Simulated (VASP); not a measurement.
# C7N (Fm-3m) in VASP: notebook, part 2 of 2

VASP 6.6.1.

**3. Relaxation of cell and atoms, PBE**

This run uses another cell than the first one, of 11.65 Å³/atom, 1.561 times its volume.

INCAR

```
ALGO     = Normal         # electronic algorithm
EDIFF    = 1E-6           # SCF threshold, eV
EDIFFG   = -0.04          # ionic threshold
ENCUT    = 600            # plane-wave cutoff, eV
GGA      = PE             # functional
IBRION   = 2              # ionic algorithm
ISIF     = 3              # what is computed and relaxed
ISMEAR   = 0              # smearing method
LASPH    = T              # aspherical terms in the spheres
LCHARG   = F              # write CHGCAR
LREAL    = F              # projectors in reciprocal space
LWAVE    = F              # write WAVECAR
NELM     = 60             # most SCF steps
NSW      = 90             # ionic steps
PREC     = Accurate       # precision mode
SIGMA    = 0.1            # smearing width, eV
```

KPOINTS

```
k-points
0
Gamma
  4 4 4
```

POSCAR

```
C7N
1.0
    0.0000000000      3.5989283300      3.5989283300
    3.5989283300      0.0000000000      3.5989283300
    3.5989283300      3.5989283300      0.0000000000
C N
7 1
Direct
    0.5000000000      0.0000000000      0.0000000000
    0.0000000000      0.5000000000      0.5000000000
    0.0000000000      0.5000000000      0.0000000000
    0.5000000000      0.0000000000      0.5000000000
    0.0000000000      0.0000000000      0.5000000000
    0.5000000000      0.5000000000      0.0000000000
    0.5000000000      0.5000000000      0.5000000000
    0.0000000000      0.0000000000      0.0000000000
```

Potentials or basis: VASP PAW PBE potentials, release 64 (C, N).

On the command line:

```bash
$ cat potpaw_PBE.64/C/POTCAR potpaw_PBE.64/N/POTCAR > POTCAR
$ mpirun -np 1 vasp_std > vasp.out
```

OUTCAR:

```text
EDIFF = 1E-6
   EDIFFG = -0.04
   ENCUT = 600
   GGA = PE
   IBRION = 2
   ISIF = 3
   ISMEAR = 0
   LASPH = T
   LREAL = F
   NELM = 60
   NSW = 90
   PREC = Accurate

 ion  position               nearest neighbor table
   1  0.500  0.000  0.000-
   2  0.000  0.500  0.500-
   3  0.000  0.500  0.000-
   4  0.500  0.000  0.500-
   5  0.000  0.000  0.500-
   6  0.500  0.500  0.000-
   7  0.500  0.500  0.500-
   8  0.000  0.000  0.000-

  LATTYP: Found a face centered cubic cell.
 ALAT       =     7.1978566600

  Lattice vectors:

 A1 = (   0.0000000000,   3.5989283300,   3.5989283300)
 A2 = (   3.5989283300,   0.0000000000,   3.5989283300)
 A3 = (   3.5989283300,   3.5989283300,   0.0000000000)

Analysis of symmetry for initial positions (statically):
=====================================================================
 Subroutine PRICEL returns:
 Original cell was already a primitive cell.

 Routine SETGRP: Setting up the symmetry group for a
 face centered cubic supercell.

 Subroutine GETGRP returns: Found 48 space group operations
 (whereof 48 operations were pure point group operations)
 out of a pool of 48 trial point group operations.

The static configuration has the point symmetry O_h .

Analysis of symmetry for dynamics (positions and initial velocities):
=====================================================================
 Subroutine PRICEL returns:
 Original cell was already a primitive cell.

 Routine SETGRP: Setting up the symmetry group for a
 face centered cubic supercell.

 Subroutine GETGRP returns: Found 48 space group operations
 (whereof 48 operations were pure point group operations)
 out of a pool of 48 trial point group operations.

The dynamic configuration has the point symmetry O_h .

 Subroutine INISYM returns: Found 48 space group operations
 (whereof 48 operations are pure point group operations),
 and found     1 'primitive' translations

----------------------------------------------------------------------------------------

[... 111 lines left out ...]
   LORBIT       =      0    0 simple, 1 ext, 2 COOP (PROOUT), +10 PAW based schemes
   GGA     = PE    functional components
   LHFCALC =     F    Hartree Fock is set to
   AEXX    =    0.0000 exact exchange contribution
   IVDW    =     0    specifies the selected vdW correction
   LEPSILON=     F    determine dielectric tensor
   LRPA    =     F    only Hartree local field effects (RPA)
 conjugate gradient relaxation of ions
 non-spin polarized calculation
 Gauss-broadening in eV      SIGMA  =   0.10
  energy-cutoff  :      600.00
  volume of cell :       93.23
 maximum number of plane-waves:      3138
 NGX is ok and might be reduce to    42
   NGX = 21   NGY = 21   NGZ = 21

--------------------------------------- Ionic step        1  -------------------------------------------

 number of electron      32.9999999 magnetization

 Free energy of the ion-electron system (eV)
  ---------------------------------------------------
  ext. energy  EPLUGINS =         0.00000000
  ---------------------------------------------------
  free energy    TOTEN  =       -32.36393290 eV

  energy without entropy =      -32.36326531  energy(sigma->0) =      -32.36359911

 E-fermi :   2.2433     XC(G=0): -10.5072

 val. band max:        2.0350811037   @ k =   0.5000   0.2500   0.0000
 cond. band min:       2.4217263552   @ k =   0.2500   0.0000   0.0000
 fundamental gap:      0.3866452514
 Fermi energy:         2.2432586201

 k-point     1 :       0.0000    0.0000    0.0000
  band No.  band energies     occupation
      1     -12.1030      2.00000
      2      -8.9730      2.00000
      3      -6.1412      2.00000
      4      -6.1412      2.00000
      5      -6.1412      2.00000
      6      -4.7784      2.00000
[... 264 lines left out ...]
--------------------------------------- Ionic step        3  -------------------------------------------

 number of electron      33.0000000 magnetization

------------------------ aborting loop EDIFF was not reached (unconverged)  ----------------------------

  FORCE on cell =-STRESS in cart. coord.  units (eV):
  Direction    XX          YY          ZZ          XY          YZ          ZX
  --------------------------------------------------------------------------------------
  -------------------------------------------------------------------------------------
  Total        0.6469130      0.6469130      0.6469130     -0.0000000      0.0000000     -0.0000000
  in kB       17.4703978     17.4703978     17.4703978     -0.0000000      0.0000000     -0.0000000
  external PRESSURE =      17.4703978 kB  Pullay stress =       0.0000000 kB
[... 29 lines left out ...]
--------------------------------------- Ionic step        4  -------------------------------------------

 number of electron      33.0000000 magnetization

 Free energy of the ion-electron system (eV)
  ---------------------------------------------------
  ext. energy  EPLUGINS =         0.00000000
  ---------------------------------------------------
  free energy    TOTEN  =       -36.55267537 eV

  energy without entropy =      -36.53276331  energy(sigma->0) =      -36.54271934

 E-fermi :   7.0131     XC(G=0): -12.5642

 val. band max:        6.9827300812   @ k =   0.5000   0.2500   0.0000
 cond. band min:       7.2059106810   @ k =  -0.2500   0.2500   0.0000
 fundamental gap:      0.2231805998
 Fermi energy:         7.0131118336

 k-point     1 :       0.0000    0.0000    0.0000
  band No.  band energies     occupation
      1     -11.7417      2.00000
      2      -5.3345      2.00000
      3      -2.2218      2.00000
      4      -2.2218      2.00000
      5      -2.2218      2.00000
      6      -1.3253      2.00000
[... 216 lines left out ...]
  FREE ENERGIE OF THE ION-ELECTRON SYSTEM (eV)
  ---------------------------------------------------
  free  energy   TOTEN  =       -36.5526753719 eV

  energy  without entropy=      -36.5327633144  energy(sigma->0) =      -36.54271934

 reached required accuracy - stopping structural energy minimisation
```

Wall time 1.8 min (1 thread of Intel Xeon 6975P-C (Granite Rapids), shared host); peak memory 0.25 GiB.

Results:

```yaml
Free_energy: -36.5527 eV
Relaxed_volume: 7.51 Å³/atom
Relaxed_cell: a = 4.396 Å, b = 4.396 Å, c = 4.396 Å, α = 60.00°, β = 60.00°, γ = 60.00°
Space_group_after_relaxing_to_0.05_Å: Fm-3m (No. 225)
Energy_gained_by_relaxing: 523.6 meV/atom
Ionic_steps: 4
Pressure_after_relaxing: -0.3 GPa
```

The path:
| step | energy change (eV) | largest force (eV/Å) | pressure (GPa) | volume (Å³) |
| --- | --- | --- | --- | --- |
| 1 | 0.0000 | 0.0000 | -28.66 | 93.23 |
| 2 | -3.7548 | 0.0000 | -15.56 | 67.83 |
| 3 | -4.1849 | 0.0000 | 1.75 | 59.33 |
| 4 | -4.1887 | 0.0000 | -0.32 | 60.06 |

Final structure:
```cif
data_structure
_symmetry_space_group_name_H-M 'P 1'
_symmetry_Int_Tables_number 1
_cell_length_a 4.3957
_cell_length_b 4.3957
_cell_length_c 4.3957
_cell_angle_alpha 60.000
_cell_angle_beta 60.000
_cell_angle_gamma 60.000
_cell_volume 60.06
loop_
_atom_site_label
_atom_site_type_symbol
_atom_site_fract_x
_atom_site_fract_y
_atom_site_fract_z
_atom_site_occupancy
C1 C 0.50000 0.00000 0.00000 1
C2 C 0.00000 0.50000 0.50000 1
C3 C 0.00000 0.50000 0.00000 1
C4 C 0.50000 0.00000 0.50000 1
C5 C 0.00000 0.00000 0.50000 1
C6 C 0.50000 0.50000 0.00000 1
C7 C 0.50000 0.50000 0.50000 1
N1 N 0.00000 0.00000 0.00000 1
```

Caveat: the k points lie up to 0.44 Å⁻¹ apart in the final cell; the volume moved by over 15 % at a fixed basis, so the end points are rough; the bands computed are all filled at some k points, so no gap is given.

Checking the settings:

There is a warning in the output of one of the VASP runs behind these results (C7N, PBE, 4×4×4 mesh):

```
Your highest band is occupied at some k-points! Unless you are
performing a calculation for an insulator or semiconductor, without
unoccupied bands, you have included TOO FEW BANDS!! Please increase
the parameter NBANDS in file INCAR to ensure that the highest band
is unoccupied at all k-points. It is always recommended to include
a few unoccupied bands to accelerate the convergence of
molecular-dynamics runs (even for insulators or semiconductors),
since the presence of unoccupied bands improves wavefunction
prediction and helps to suppress 'band-crossings'.
```

With 21 bands the highest one wasn't always empty. A run without an empty band can't tell whether further states should be occupied, and if they should, its results are off.

The run was repeated with this line in the INCAR, all else as before:

```
NBANDS = 30
```

The warning no longer appears.

|  | first run | second run |
| --- | --- | --- |
| energy per atom, σ → 0 (eV) | -4.5678 | -4.5703 |
| relaxed volume per atom (Å³) | 7.51 | 7.48 |
| relaxed length of the first cell vector (Å) | 4.396 | 4.391 |

With the change the energy per atom falls by 0.0025 eV. As far as this setting goes, the second run's values are the better ones. But the second run ends far from its input cell, whose plane waves it kept, so it should be relaxed again from there. The other settings and the input cell are as before, and weren't tested.

Both runs used VASP 6.6.1, the later one in a build with local bug fixes that don't change this comparison. The second took 94 s on one core of an Intel Xeon Platinum 8259CL, on a shared host.
